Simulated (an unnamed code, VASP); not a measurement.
**MgCd3O2: VASP beside the unnamed code**

```
Mg Cd O
1.0
     3.22212    0.00000    0.00000
    -1.61106    2.79044    0.00000
     0.00000    0.00000   10.18325
Mg Cd O
1 3 2
Direct
  0.00000 0.00000 0.00000
  0.66667 0.33333 0.26213
  0.33333 0.66667 0.73787
  0.00000 0.00000 0.50000
  0.33333 0.66667 0.11207
  0.66667 0.33333 0.88793
```

Alike in both runs: functional PBE; k mesh 6 × 6 × 2; occupations gaussian, width 0.2 eV; no spin polarisation.

The unnamed code relaxed the structure, and its values are those at the end. VASP's run is a single point on that final structure, the one shown.

|  | VASP | unnamed code |
| --- | --- | --- |
| version | VASP 6.6.1 | unnamed code |
| potentials or method | VASP PAW PBE potentials, release 64 (Mg_sv, Cd_sv_GW, O), cutoff 600 eV | scalar-relativistic, plane waves, PAW |
| valence electrons in the cell | 82 | 82 |

|  | VASP | unnamed code | unnamed code less VASP |
| --- | --- | --- | --- |
| gap on the k mesh at the Fermi level (eV) | none | none | - |
| rms of the force components (eV/Å) | 0.016 | 0.016 | +0.0003 |

A gap of «none» marks a metal or a gap that the smearing closes. The functional is the same, so the differences come from potentials, cutoffs and numerics.

The k mesh is coarse, so the values compare programs but aren't converged. Noted on VASP's run: the cutoff is short for stress, so the pressure is rough.

Checking the settings:

A setting needs another look in the VASP run above. ENCUT = 600 eV leaves little margin over the default cutoff (ENMAX) of the Mg_sv potential. An incomplete basis shows most in the stress, where it acts as a false pressure (Pulay stress), and so also in a relaxed cell. The usual choice for stresses is about 1.3 times the largest ENMAX.

So the calculation was run again with this line in the INCAR, and nothing else changed:

```
ENCUT = 650
```

|  | first run | second run |
| --- | --- | --- |
| pressure (GPa) | -1.09 | -0.69 |
| largest force on an atom (eV/Å) | 0.047 | 0.048 |

With the change the pressure rises by 0.40 GPa. As far as this setting goes, the second run's values are the better ones. The other settings and the input cell are as before, and weren't tested.

Both runs used VASP 6.6.1, the later one in a build with local bug fixes that don't change this comparison.

Command lines:

- VASP: `mpirun -np 1 vasp_std > vasp.out`
- unnamed code: `dft run input.yaml --threads 1 --pin off --max-ram 2560MiB --backend cpu --events-out ev --progress --plain --runs-dir out`
